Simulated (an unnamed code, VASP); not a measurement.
# WSe2 in two plane-wave programs, part 2 of 2

One calculation is typed for both programs; each brings its own data sets. How far apart do they land? The cell is taken from a series of runs on this material, whose earlier steps may have relaxed, scaled, displaced or heated it; both programs get it as it stands.

VASP 6.6.1 and the unnamed code.

So far: The structure; VASP: G0W0 gap, PBE0 form with 75 % exact exchange.

## (3) the unnamed code: G0W0 gap, PBE0 form with 75 % exact exchange

Level of this step: the unnamed code beside VASP: G0W0 on Kohn-Sham DFT, plane waves, PBE0 form with 75 % exact exchange (unnamed code).

The unnamed code runs on its PAW soft_1 files.

The same cell, functional and mesh now go to the unnamed code, which takes its cutoff from its data sets.

input.yaml reads:

```yaml
crystal:
  lattice:
    - [3.29, 0.0, 0.0]
    - [-1.645, 2.8492235785, 0.0]
    - [0.0, 0.0, 12.97]
  atoms:
    - { symbol: W, position: [0.3333333333, 0.6666666667, 0.25] }
    - { symbol: W, position: [0.6666666667, 0.3333333333, 0.75] }
    - { symbol: Se, position: [0.3333333333, 0.6666666667, 0.621] }
    - { symbol: Se, position: [0.6666666667, 0.3333333333, 0.121] }
    - { symbol: Se, position: [0.3333333333, 0.6666666667, 0.879] }
    - { symbol: Se, position: [0.6666666667, 0.3333333333, 0.379] }
kpoints:
  mp_grid: { grid: [6, 6, 2] }
hamiltonian:
  xc: { exchange: pbe, correlation: pbe, exx: { coeff: 0.75 } }
  pseudopotentials: { kind: paw, paw: { folder: soft_1 } }
scf:
  occupations: { method: fixed }
gw:
  n_empty_bands: 507
  ecut_chi: 150.0
  qp_bands: [v2, c2]
  qp_kpoints: band_edges
  screening: { model: contour_deformation }
```

Command:

```
> dft run input.yaml --threads 3 --pin off --max-ram 92160MiB --backend cuda --events-out ev --progress --plain --runs-dir out --devices 1 --max-vram 13GiB
```

Numbers of over 12 decimals in the logs are rounded to 6 here.

Output:

```text
GPUs: using 1 of 1 available (devices: 1).
Engine: dft, x86_64-unknown-linux-gnu
Pseudopotentials: kind: paw
Pseudopotential: W, paw, valence charge 14, recommended cutoff 420 eV (normal), soft_1/W.paw
Pseudopotential: Se, paw, valence charge 16, recommended cutoff 420 eV (normal), soft_1/Se.paw
Functional definition: unnamed
  parameter a_1 = 0.75
  exchange = (1 - a_1)*pbe_x + a_1*exact_x
  correlation = pbe_c
davidson cushion auto → on  (no smearing: the cushion is to keep the highest requested band from converging to the state above it; pin scf.eigensolver.cushion to override)
device memory: the entry about to start is reckoned to put 2.5 GiB on a device that reports 40.1 GiB free (of which the cap on the GPU budget leaves the run 13.0 GiB)
GPU FFT provider: cuFFT
GPU libraries: cuBLAS 13.8.2, cuFFT 12.4.0, cuSOLVER 12.3.4
Crystal: 6 atoms, lattice volume = 121.580 Å³
Basis set: ecut = 420 eV, 2419 PW (Γ)
Bands: 56, of which v1, the nominal top of the filled ones, is band 46 counted from 1 (45 counted from 0)
Symmetry: 24 space group operations
Space group: P63/mmc (ITA 194), of the structure as read, at distance tolerance 5.0e-5 Å
k-points: 14 of 72
Non-local potential: W, projectors of the file, l = 0: 3, l = 1: 2, l = 2: 2, l = 3: 1
Non-local potential: Se, projectors of the file, l = 0: 2, l = 1: 2, l = 2: 3, l = 3: 1
PAW form: soft (Blöchl's): semilocal exchange-correlation on the pseudo side does not see the compensation charge
PAW frozen core: W, regenerated for the run's functional, and the local potential with it (the file was generated under x = pbe(κ = 0.804, μ = 0.219515), c = pbe(β = 0.066725))
PAW frozen core: Se, regenerated for the run's functional, and the local potential with it (the file was generated under x = pbe(κ = 0.804, μ = 0.219515), c = pbe(β = 0.066725))
PAW one-centre angular grid: W, 590 points (default); XC on 64 Gauss nodes
PAW one-centre angular grid: Se, 590 points (default); XC on 64 Gauss nodes
Initial density: superposition of atomic densities (chi_scale 0.1, normalization cell, long waves kept (reshape's long-wave potential 0.04 eV rms))
Initial wavefunctions: pseudopotential atomic-orbital guess
GPU buffer pool allocated for 51840 grid points (all kernels)
GPU transforms: local potential and band sums: pruned to the plane-wave sphere, on 24×24×90
Functional: x = pbe(κ = 0.804, μ = 0.219515), c = pbe(β = 0.066725), warm-up for x = 0.25 pbe(κ = 0.804, μ = 0.219515) + 0.75 exact, c = pbe(β = 0.066725)
SCF iter   1: F=—  HF=-42652.279379 eV  |F-HF|=—  |Δ(HF+E_count)|=         —  Δρ=3.58e-2  dr2=3.83e0  ethr=1.00e-1  ⟨swp⟩=4.1  Hψ=2137  notcnv=0
preconditioner: auto → none  [insulator: Δε(μ)=0.949 eV  Ē_g=9.097 eV  n_scr=40 (ndim 8)  ℏωp=20.2 eV  f_vac=0.022]
SCF iter   2: F=—  HF=-42652.825246 eV  |F-HF|=—  |Δ(HF+E_count)|=   5.46e-1  Δρ=4.30e-2  dr2=8.75e0  ethr=4.16e-3  ⟨swp⟩=4.4  Hψ=2177  notcnv=0
SCF iter   3: F=—  HF=-42651.685982 eV  |F-HF|=—  |Δ(HF+E_count)|=    1.14e0  Δρ=1.85e-2  dr2=1.36e0  ethr=4.16e-3  ⟨swp⟩=3.8  Hψ=1962  notcnv=0
iter 4 solved again at ethr=5.80e-5 eV; its pass at ethr=1.48e-3 eV (dr2=5.33e-2 eV) is discarded
SCF iter   4: F=—  HF=-42651.497341 eV  |F-HF|=—  |Δ(HF+E_count)|=   1.89e-1  Δρ=5.63e-3  dr2=5.35e-2  ethr=5.80e-5  ⟨swp⟩=3.0  Hψ=3556  notcnv=0
SCF iter   5: F=—  HF=-42651.491233 eV  |F-HF|=—  |Δ(HF+E_count)|=   6.11e-3  Δρ=1.31e-3  dr2=1.18e-3  ethr=5.80e-5  ⟨swp⟩=3.0  Hψ=1825  notcnv=0
SCF iter   6: F=—  HF=-42651.491839 eV  |F-HF|=—  |Δ(HF+E_count)|=   6.06e-4  Δρ=2.70e-4  dr2=4.16e-5  ethr=1.28e-6  ⟨swp⟩=4.0  Hψ=2600  notcnv=0
SCF iter   7: F=-42651.491732 eV  HF=-42651.491767 eV  |F-HF|=3.53e-5  |Δ(HF+E_count)|=   7.16e-5  Δρ=1.46e-4  dr2=1.10e-5  ethr=4.52e-8  ⟨swp⟩=3.1  Hψ=2325  notcnv=0
SCF 1 stopped early in 7 iterations: F = -42651.491732 eV  dr2 = 1.10e-5
  greatest PAW one-centre occupation: 1.000 electrons in one spin orbital (limit 2), on the Se atom at site 4 (counted from 0), in its partial waves of l = 2
device memory: the entry about to start is reckoned to put 3.1 GiB (of the 3.2 GiB reckoned in all, the device holds 0.1 GiB already) on a device that reports 36.3 GiB free (of which the cap on the GPU budget leaves the run 13.0 GiB)
GPU FFT provider: cuFFT
GPU libraries: cuBLAS 13.8.2, cuFFT 12.4.0, cuSOLVER 12.3.4
Initial density: handed on by an earlier stage of this run
Initial wavefunctions: those handed on with the density
GPU buffer pool allocated for 51840 grid points (all kernels)
GPU transforms: local potential and band sums: pruned to the plane-wave sphere, on 24×24×90
Functional: x = 0.25 pbe(κ = 0.804, μ = 0.219515) + 0.75 exact, c = pbe(β = 0.066725)
[...]
device memory: the entry about to start is reckoned to put 3.1 GiB on a device that reports 31.1 GiB free (of which the cap on the GPU budget leaves the run 13.0 GiB)
NSCF: frozen V_eff on 14 k-points
Exchange-term sweep: 0 of 14 (spin, k) points
Exchange-term sweep: 1 of 14 (spin, k) points
Exchange-term sweep: 2 of 14 (spin, k) points
Exchange-term sweep: 3 of 14 (spin, k) points
Exchange-term sweep: 4 of 14 (spin, k) points
Exchange-term sweep: 5 of 14 (spin, k) points
Exchange-term sweep: 6 of 14 (spin, k) points
Exchange-term sweep: 7 of 14 (spin, k) points
Exchange-term sweep: 8 of 14 (spin, k) points
Exchange-term sweep: 9 of 14 (spin, k) points
Exchange-term sweep: 10 of 14 (spin, k) points
Exchange-term sweep: 11 of 14 (spin, k) points
Exchange-term sweep: 12 of 14 (spin, k) points
Exchange-term sweep: 13 of 14 (spin, k) points
Exchange-term sweep: 14 of 14 (spin, k) points
G₀W₀ screening: q 1/14
[... further progress lines ...]
hybrid SCF converged: 3 outer / 20 inner (+7 warm-up), last move |dexx| = 3.16e-6 eV, tail = 4.78e-7 eV
Stability not checked: this state was not tested for a lower state beside it, because the functional holds exact exchange (a hybrid, or Hartree-Fock), whose exchange loop this test does not read (fock_operator; see scf.lower_state_search)
Free energy (F): -42660.646949 eV
Frozen-core exchange: fock
Harris-Foulkes:  -42660.646949 eV  (|F-HF|=6.81e-8)
Internal energy: -42660.646949 eV  (E = F + TS)
E sigma→0 (E₀):  -42660.646949 eV
Fermi energy:    10.530428 eV
--- Per-component energies (eV) ---
  E_band       = -2603.687440
  E_kinetic    = 1270.187510
  E_local      = -12155.519881  (includes V_loc(G=0)·N_el)
  E_nonlocal   = -1470.978358
  E_hartree    = 6252.526037
  E_xc         = -276.210571
  E_vxc        = -264.098130  (∫ρ·V_xc dr)
  E_exx        = -1179.913623  (= α·E_x^exact, valence–valence)
  E_paw        = -25075.767116  (= ΣΔE_a)
  E_vpaw       = -128.500263  (= ΣTr[D̂ρ^β])
  E_aug_tail   = -0.001228  (compensation charges beyond the density's cutoff)
  E_ewald      = -9994.845457
  E_core_change = -30.124262  (= ΣΔE_core)
  E_smearing   = -0.000000  (= −TS)
  E_closure    = 0.000000  (closes the sum)
  Σ components = -42660.646949   (vs F -42660.646949, Δ=0.00e0)
--- Band table (eV; the first three rows and the last of 14) ---
  k-point 0: bands = [... 42 lower, 8.4607, 8.6208, 8.9671, 10.5304, 17.3405, 17.3405, 17.3452, 17.3452]
  k-point 1: bands = [... 42 lower, 8.4186, 8.4186, 10.1423, 10.1423, 17.3295, 17.3295, 17.3295, 17.3295]
  k-point 2: bands = [... 42 lower, 7.7695, 8.6784, 8.9507, 9.6019, 16.0608, 16.7210, 16.8299, 16.8876]
  k-point 13: bands = [... 42 lower, 6.4892, 6.4892, 10.2486, 10.2486, 15.2855, 15.2855, 17.0846, 17.0846]
  guard bands above this table: 6 of the run's 56 bands. The solve was not asked for them (output.publish_guard_bands: true or output.eigenvalues: true publishes all)
--- G₀W₀: contour deformation, 6 samples at zero and on the imaginary axis and 1 off it, 72 q-points, 507 empty bands' worth ---
  eigenvalues of the whole cell's RPA ε∞ on this k-mesh (on a slab, of 1 + 4πα/V) = 3.8660, 6.5104, 6.5104; static W/v taken at q = 0 is 0.163450
  bands read: the sum over 553 bands ends inside a degenerate multiplet in 8 slots, whose members it reads at an even weight; the widest, k=0: bands 553 to 554 (counted from 1) at 1/2 each
  gw.qp_kpoints: band_edges: 10 of 14 stored k-points solved, in 1 pass; an edge of the gap read off the rows below is read off those points alone
    valence top: of the k-points left out ik 6 came nearest to being solved in a further pass, in band 46 (counted from 1, as in the quasiparticle table): it holds the edge there only if its correction is more favourable than any solved in that band by at least 1.557 eV; those differ by 0.419 eV
    conduction bottom: of the k-points left out ik 4 came nearest to being solved in a further pass, in band 47 (counted from 1, as in the quasiparticle table): it holds the edge there only if its correction is more favourable than any solved in that band by at least 0.542 eV; those differ by 0.302 eV
    ik  band        ε_KS         Σx   Σc(E_QP)       V_xc       Z   E_QP_lin       E_QP  E_QP is
     0    45      8.9671   -18.1107     0.6974   -18.9665  0.8407    10.5106    10.5204  root
     0    46     10.5304   -19.2957     0.3581   -20.2204  0.8456    11.8082    11.8133  root
     0    47     17.3405   -13.3645    -3.6246   -15.6067  0.8408    15.9680    15.9581  root
     0    48     17.3405   -13.3645    -3.6246   -15.6067  0.8408    15.9680    15.9581  root
     1    45     10.1423   -18.9937     0.5147   -19.8547  0.8461    11.5117    11.5180  root
     1    46     10.1423   -18.9937     0.5147   -19.8547  0.8461    11.5117    11.5180  root
     1    47     17.3295   -13.2556    -3.7338   -15.5911  0.8444    15.9408    15.9313  root
     1    48     17.3295   -13.2556    -3.7338   -15.5911  0.8444    15.9408    15.9313  root
     2    45      8.9507   -18.5030     0.7303   -19.3466  0.8399    10.5145    10.5246  root
     2    46      9.6019   -18.9528     0.5784   -19.8181  0.8433    11.0380    11.0456  root
     2    47     16.0608   -12.6034    -3.5524   -14.8586  0.8477    14.7712    14.7637  root
     2    48     16.7210   -13.4311    -3.5859   -15.6893  0.8424    15.4019    15.3933  root
     3    45      9.4729   -18.9029     0.6573   -19.7320  0.8435    10.9511    10.9593  root
     3    46      9.4729   -18.9029     0.6573   -19.7320  0.8435    10.9511    10.9593  root
     3    47     16.4091   -12.9547    -3.6158   -15.2381  0.8455    15.0850    15.0767  root
     3    48     16.4091   -12.9547    -3.6158   -15.2381  0.8455    15.0850    15.0767  root
     8    45      8.8553   -18.9566     0.7457   -19.7957  0.8388    10.4297    10.4401  root
     8    46      8.9262   -19.0446     0.7394   -19.8694  0.8403    10.4806    10.4905  root
     8    47     15.0923   -12.2936    -3.3669   -14.5138  0.8511    13.9508    13.9456  root
     8    48     16.2826   -13.4233    -3.6707   -15.7590  0.8420    14.9559    14.9475  root
     9    45      8.9026   -19.0183     0.7406   -19.8487  0.8397    10.4636    10.4737  root
     9    46      8.9026   -19.0183     0.7406   -19.8487  0.8397    10.4636    10.4737  root
     9    47     15.6198   -12.7749    -3.4917   -15.0430  0.8481    14.4025    14.3962  root
     9    48     15.6198   -12.7749    -3.4917   -15.0430  0.8481    14.4025    14.3962  root
[...]
12    45     10.0924   -17.6794     0.2080   -18.6832  0.8467    11.2999    11.3043  root
    12    46     10.4323   -18.2409     0.1323   -19.2605  0.8466    11.5805    11.5842  root
    12    47     15.2855   -15.0560    -3.4420   -17.4017  0.8402    14.1940    14.1892  root
    12    48     15.2855   -15.0560    -3.4420   -17.4017  0.8402    14.1940    14.1892  root
    13    45     10.2486   -17.9159     0.1695   -18.9281  0.8467    11.4264    11.4304  root
    13    46     10.2486   -17.9159     0.1695   -18.9281  0.8467    11.4264    11.4304  root
    13    47     15.2855   -15.0532    -3.4420   -17.3989  0.8402    14.1941    14.1893  root
    13    48     15.2855   -15.0532    -3.4420   -17.3989  0.8402    14.1941    14.1893  root
```

Elapsed: 96 s, on 1 × NVIDIA H100 80GB HBM3 (shared by up to 6 runs) with 3 threads of AMD EPYC 7R13 (Zen 3), shared host; peak memory 2.4 GiB.

## (4) Comparison

Known differences besides the potentials themselves: exact exchange at q = 0 is treated differently, which shows on coarse meshes; VASP keeps PBE cores, the unnamed code makes them for the functional; fixed occupations in the unnamed code, narrow Gaussian smearing in VASP; the data sets hold 92 valence electrons in the unnamed code (on its PAW soft_1 files) and 52 in VASP; the cutoff is 420 eV in the unnamed code and 340 eV in VASP; the unnamed code integrates over frequency by contour deformation, VASP on a grid of NOMEGA points; the unnamed code's G0W0 levels solve the quasiparticle equation, VASP's are linearised. Total energies have different zeros and are not compared.

Both answers:

```csv
quantity,unnamed code,VASP,difference
G0W0 gap on the mesh (eV),2.13,1.67,+0.46
Kohn-Sham gap under it (eV),4.56,2.12,+2.44
```

## (5) Results

```json
{
 "difference in G0W0 gap on the mesh (G0W0 gap, PBE0 form with 75 % exact exchange)": "0.46 eV"
}
```

In words: The difference in G0W0 gap on the mesh is 0.46 eV (G0W0 gap, PBE0 form with 75 % exact exchange). The data sets hold unlike numbers of valence electrons (92 in the unnamed code and 52 in VASP), so part of the differences may come from the potentials. What causes the difference of the G0W0 gap, PBE0 form with 75 % exact exchange pair stays open here. Such differences can come from data sets, numerical settings and the points named under the comparisons, not from the functional's error against experiment.

## Correction: the share of exact exchange, and the frequency grid

The run discussed here is from an earlier part, so its input isn't shown above.

The two programs did not start from the same functional. The comparison was meant to have 75 % exact exchange, as the headings say and as the unnamed code was given, but the INCAR of VASP's G0W0 run has AEXX = 0.25. That is a valid input, so VASP had no reason to object, and the first comparison says nothing about the programs. The ground state, the empty bands and the GW step all have to be run again with the right share.

The frequency grid is coarse too. The input set NOMEGA = 64 and nothing else about the grid, which reaches 247 eV with a spacing of 0.84 eV near 10 eV. A coarse grid also brings a wide broadening, because the default CSHIFT goes as OMEGAMAX/NOMEGA, and that shifts the quasiparticle levels.

The cure is more frequencies, with the end of the grid's dense part (OMEGAMAX) set by hand. CSHIFT is fixed as well, or the broadening would change with every grid. After a fresh ground state and empty bands, the GW step runs with these changes:

```diff
-AEXX = 0.25
+AEXX = 0.75
-NOMEGA = 64
+NOMEGA = 384
+MAXMEM = 1400
+OMEGAMAX = 30
+CSHIFT = 0.2
```

MAXMEM only caps each rank's memory. Started by `mpirun -np 16 vasp_std`, it gives these band edges in OUTCAR:

```text
 k-point   1 :       0.0000    0.0000    0.0000
  band No.  KS-energies  QP-energies   sigma(KS)   V_xc(KS)     V^pw_x(r,r')   Z            occupation Imag(sigma)
    ...
     26       4.3640       5.6850     -15.0149     -16.5801     -15.6222       0.8440       2.0000       0.0053
    ...
 k-point   5 :       0.1667    0.1667    0.0000
  band No.  KS-energies  QP-energies   sigma(KS)   V_xc(KS)     V^pw_x(r,r')   Z            occupation Imag(sigma)
    ...
     27       9.0119       7.9015     -12.6682     -11.3633      -9.1692       0.8510       0.0000      -0.0294
```

The series that tests it:

| run | NOMEGA | OMEGAMAX (eV) | CSHIFT (eV) | spacing near 10 eV (eV) | gap (eV) |
| --- | --- | --- | --- | --- | --- |
| first run | 64 | default | default | 0.84 | 1.672 |
| with AEXX mended | 64 | default | default | 2.07 | 2.263 |
| test | 192 | 30 | 0.4 | 0.30 | 2.226 |
| test | 192 | 30 | 0.2 | 0.30 | 2.219 |
| rerun | 384 | 30 | 0.2 | 0.15 | 2.217 |

Doubling the grid from 192 to 384 points moves the gap by 3 meV. Halving the broadening from 0.4 to 0.2 eV moves it by 6 meV. So the frequency integration is now good to about 0.02 eV. Differences are taken before rounding. The first run was on 16 MPI ranks of AMD EPYC 7R43 (Zen 3), shared host. The new runs used another build of VASP 6.6.1, on 16 MPI ranks of AMD EPYC (Zen 4) in a virtual machine, shared host.

The quasiparticle gap on this mesh is 2.22 eV, not 1.67 eV: the first set-up put it 0.54 eV (25 %) too low. Convergence in the bands, the response cutoff and the k mesh is a separate matter, which this test doesn't settle.

Beside the unnamed code, whose run is unchanged:

| quantity (eV) | unnamed code | VASP, first | VASP, rerun | difference, first | difference, rerun |
| --- | --- | --- | --- | --- | --- |
| G0W0 gap | 2.13 | 1.67 | 2.22 | +0.46 | -0.08 |
| starting gap | 4.56 | 2.12 | 4.65 | +2.44 | -0.09 |

The two programs' G0W0 gaps were 0.46 eV apart, and now are 0.08 eV apart. Most of the first difference came from VASP's set-up.

[Lines on the potential files, build, host, timing and source positions are cut from VASP's logs without a mark.]

[Logs are printed without paths, hosts, clocks, repeated set-up lines and the standing remarks that a program may print on its own settings, such as how far it seeks lower states.]

[Hosts, paths, dates, database ids (printed as entryN), source tags and the programs' standing remarks are cut or masked in the printed files.]

[VASP runs that did not converge can be left out without a line of their own.]
